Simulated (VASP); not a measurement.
# SiB (P-6m2) in VASP: notebook, part 2 of 2

VASP 6.6.1.

### 4 Single point, PBE

This run uses another cell than the first one, of 12.96 Å³/atom, 1.086 times its volume.

Contents of INCAR:

```
PREC = Normal
ENCUT = 520
EDIFF = 1E-5
ISMEAR = 0
SIGMA = 0.15
LREAL = Auto
LASPH = T
NELM = 80
ALGO = Fast
ISIF = 2
LWAVE = F
LCHARG = F
GGA = PE
```

Contents of KPOINTS:

```
regular mesh
0
Gamma
  8 8 4
```

Contents of POSCAR:

```
SiB
1.0
    6.3969040000      0.0000000000      0.0000000000
   -1.5992260000      2.7699400000      0.0000000000
    0.0000000000      0.0000000000      5.8527200000
Si B
4 4
Direct
    0.0000000000      0.0000000000      0.7027130000
    0.5000000000      0.0000000000      0.7027130000
    0.0000000000      0.0000000000      0.2972870000
    0.5000000000      0.0000000000      0.2972870000
    0.3333335000      0.3333330000      0.8600380000
    0.8333335000      0.3333330000      0.8600380000
    0.3333335000      0.3333330000      0.1399620000
    0.8333335000      0.3333330000      0.1399620000
```

Potentials or basis: VASP PAW PBE potentials, release 64 (Si, B).

Run with:

```
$ cat potpaw_PBE.64/Si/POTCAR potpaw_PBE.64/B/POTCAR > POTCAR
$ mpirun -np 1 vasp_std > vasp.out
```

OUTCAR:

```text
PREC = Normal
   ENCUT = 520
   EDIFF = 1E-5
   ISMEAR = 0
   LREAL = Auto
   LASPH = T
   NELM = 80
   ISIF = 2
   GGA = PE

 ion  position               nearest neighbor table
   1  0.000  0.000  0.703-   6 2.06   6 2.06   5 2.06   3 2.37
   2  0.500  0.000  0.703-   5 2.06   5 2.06   6 2.06   4 2.37
   3  0.000  0.000  0.297-   8 2.06   8 2.06   7 2.06   1 2.37
   4  0.500  0.000  0.297-   7 2.06   7 2.06   8 2.06   2 2.37
   5  0.333  0.333  0.860-   7 1.64   2 2.06   2 2.06   1 2.06
   6  0.833  0.333  0.860-   8 1.64   1 2.06   1 2.06   2 2.06
   7  0.333  0.333  0.140-   5 1.64   4 2.06   4 2.06   3 2.06
   8  0.833  0.333  0.140-   6 1.64   3 2.06   3 2.06   4 2.06

  Warning from LATTYP: Monoclinic adjustment (A1->A3, A2->A1, A3->A2)!
  LATTYP: Found a simple orthorhombic cell.
 ALAT       =     3.1984514070
 B/A-ratio  =     1.7320510217
 C/A-ratio  =     1.8298605342

  Lattice vectors:

 A1 = (   1.5992260000,  -2.7699400000,   0.0000000000)
 A2 = (   4.7976780000,   2.7699400000,   0.0000000000)
 A3 = (   0.0000000000,   0.0000000000,   5.8527200000)

Analysis of symmetry for initial positions (statically):
=====================================================================
 Subroutine PRICEL returns following result:

  LATTYP: Found a hexagonal cell.
 ALAT       =     3.1984520000
 C/A-ratio  =     1.8298601949

  Lattice vectors:

 A1 = (   3.1984520000,   0.0000000000,   0.0000000000)
 A2 = (  -1.5992260000,   2.7699400000,   0.0000000000)
 A3 = (   0.0000000000,   0.0000000000,   5.8527200000)

   2 primitive cells build up your supercell.

 Routine SETGRP: Setting up the symmetry group for a
 simple orthorhombic supercell.

 Subroutine GETGRP returns: Found  4 space group operations
 (whereof  4 operations were pure point group operations)
 out of a pool of  8 trial point group operations.

The static configuration has the point symmetry C_2v.

Analysis of symmetry for dynamics (positions and initial velocities):
=====================================================================
 Subroutine PRICEL returns following result:
[... 152 lines left out ...]
   IVDW    =     0    specifies the selected vdW correction
   LEPSILON=     F    determine dielectric tensor
   LRPA    =     F    only Hartree local field effects (RPA)
 non-spin polarized calculation
 RMM-DIIS sequential band-by-band and
 Gauss-broadening in eV      SIGMA  =   0.15
  energy-cutoff  :      520.00
  volume of cell :      103.70
 maximum number of plane-waves:      2824
   NGX = 23   NGY = 11   NGZ = 21

 number of electron      28.0000006 magnetization

 Free energy of the ion-electron system (eV)
  ---------------------------------------------------
  entropy T*S    EENTRO =        -0.02606537
  ext. energy  EPLUGINS =         0.00000000
  ---------------------------------------------------
  free energy    TOTEN  =       -45.55333291 eV

  energy without entropy =      -45.52726755  energy(sigma->0) =      -45.54030023

 E-fermi :   5.6287     XC(G=0): -10.4230

 val. band max:        5.6278527311   @ k =   0.3750   0.0000   0.5000
 cond. band min:       5.6399086869   @ k =   0.2500   0.1250   0.0000
 fundamental gap:      0.0120559558
 Fermi energy:         5.6286908969

 k-point     1 :       0.0000    0.0000    0.0000
  band No.  band energies     occupation
      1      -6.6894      2.00000
      2      -3.8999      2.00000
      3      -3.1973      2.00000
      4      -1.7801      2.00000
      5      -1.5847      2.00000
      6      -0.3740      2.00000
[... 505 lines left out ...]
      6      -0.6953      2.00000
[... 11 lines left out ...]
     18       8.2411      0.00000
     19      11.4720      0.00000

 [... further k-points ...]

------------------------ aborting loop because EDIFF is reached ----------------------------------------

  FORCE on cell =-STRESS in cart. coord.  units (eV):
  Direction    XX          YY          ZZ          XY          YZ          ZX
  --------------------------------------------------------------------------------------
  -------------------------------------------------------------------------------------
  Total        0.2151419      0.4853537     -0.8613707     -0.2340105      0.0000000      0.0000000
  in kB        3.3238206      7.4984418    -13.3076925     -3.6153304      0.0000000      0.0000000
  external PRESSURE =      -0.8284767 kB  Pullay stress =       0.0000000 kB

 VOLUME and BASIS-vectors are now :
 -----------------------------------------------------------------------------
  energy-cutoff  :      520.00
  volume of cell :      103.70
      direct lattice vectors                 reciprocal lattice vectors
     6.396904000  0.000000000  0.000000000     0.156325623  0.090254663  0.000000000
    -1.599226000  2.769940000  0.000000000     0.000000000  0.361018650  0.000000000
     0.000000000  0.000000000  5.852720000     0.000000000  0.000000000  0.170860728

 POSITION                                       TOTAL-FORCE (eV/Angst)
 -----------------------------------------------------------------------------------
      0.00000      0.00000      4.11278         0.021699      0.012528      0.036558
      3.19845      0.00000      4.11278         0.021699      0.012528      0.036558
      0.00000      0.00000      1.73994         0.021699      0.012528     -0.036558
      3.19845      0.00000      1.73994         0.021699      0.012528     -0.036558
      1.59923      0.92331      5.03356        -0.021699     -0.012528     -0.003417
      4.79768      0.92331      5.03356        -0.021699     -0.012528     -0.003417
      1.59923      0.92331      0.81916        -0.021699     -0.012528      0.003417
      4.79768      0.92331      0.81916        -0.021699     -0.012528      0.003417
 -----------------------------------------------------------------------------------
    total drift:                               -0.000162      0.000687      0.000000

  FREE ENERGIE OF THE ION-ELECTRON SYSTEM (eV)
  ---------------------------------------------------
  free  energy   TOTEN  =       -45.5533329118 eV

  energy  without entropy=      -45.5272675460  energy(sigma->0) =      -45.54030023
```

stdout:

```text
POSCAR found type information on POSCAR SiB
 POSCAR found :  2 types and       8 ions
 scaLAPACK will be used
 -----------------------------------------------------------------------------
|                                                                             |
|                                                                             |
|     You have a (more or less) 'small supercell' and for smaller cells       |
|     it is recommended to use the reciprocal-space projection scheme!        |
|     The real-space optimization is not efficient for small cells and it     |
|     is also less accurate ...                                               |
|     Therefore, set LREAL=.FALSE. in the INCAR file.                         |
|                                                                             |
 -----------------------------------------------------------------------------

 LDA part: xc-table for (Slater+PW92), standard interpolation
 POSCAR, INCAR and KPOINTS ok, starting setup
 FFT: planning ... GRIDC
 FFT: planning ... GRID_SOFT
 FFT: planning ... GRID
 WAVECAR not read
 entering main loop
```

It took 52 s on 1 thread of Intel Xeon Platinum 8488C (Sapphire Rapids), shared host; peak memory 0.21 GiB.

Results:

- Free energy: -45.5533 eV
- Pressure: -0.1 GPa
- Largest force: 0.044 eV/Å
- Band gap on the k mesh: none (metal or under the smearing width)

Forces on the atoms (eV/Å):
```
Si   0.022  0.013  0.037
Si   0.022  0.013  0.037
Si   0.022  0.013 -0.037
Si   0.022  0.013 -0.037
B   -0.022 -0.013 -0.003
B   -0.022 -0.013 -0.003
B   -0.022 -0.013  0.003
B   -0.022 -0.013  0.003
```

### 5 Summary

```csv
cell,k mesh,gap on the mesh (eV),pressure (GPa),largest force (eV/Å)
"P-6m2, 11.94 Å³/atom",8 × 8 × 3,none,0.0,0.05
"P6_3mc, 12.8 Å³/atom",8 × 8 × 4,none,0.0,0.06
"P-6m2, 12.96 Å³/atom",8 × 8 × 4,none,-0.1,0.04
```

Alike in all rows: task single point; level PBE; potentials or basis VASP PAW PBE potentials, release 64 (Si, B); no spin polarisation; cutoff (eV) 520; smearing gaussian 0.15 eV.

Every run on the cell as given and a fine mesh finds a metal.

Absolute energies hang on the potentials; compare differences alone.

The «fundamental gap» in VASP's log is the distance between the sampled levels on either side of the Fermi energy, which even a metal has on a finite mesh.

A second look at the settings:

There is a warning in the output of the VASP run above:

```
You have a (more or less) 'small supercell' and for smaller cells
it is recommended to use the reciprocal-space projection scheme!
The real-space optimization is not efficient for small cells and it
is also less accurate ...
Therefore, set LREAL=.FALSE. in the INCAR file.
```

LREAL = Auto evaluates the projectors on a real-space grid. That approximation is meant to save time in large cells, and LREAL = .FALSE. avoids its error.

So the calculation was run again with this line in the INCAR, all else as before:

```
LREAL = .FALSE.
```

The warning no longer appears.

|  | first run | second run |
| --- | --- | --- |
| energy per atom, σ → 0 (eV) | -5.6925 | -5.6923 |
| pressure (GPa) | -0.08 | 0.04 |
| largest force on an atom (eV/Å) | 0.044 | 0.055 |

Here the changes are small in absolute terms, which could only be known by checking.

Both runs used VASP 6.6.1, the later one in a build with local bug fixes. The second took 34 s on one core of an Intel Xeon 6975P-C, on a shared host.
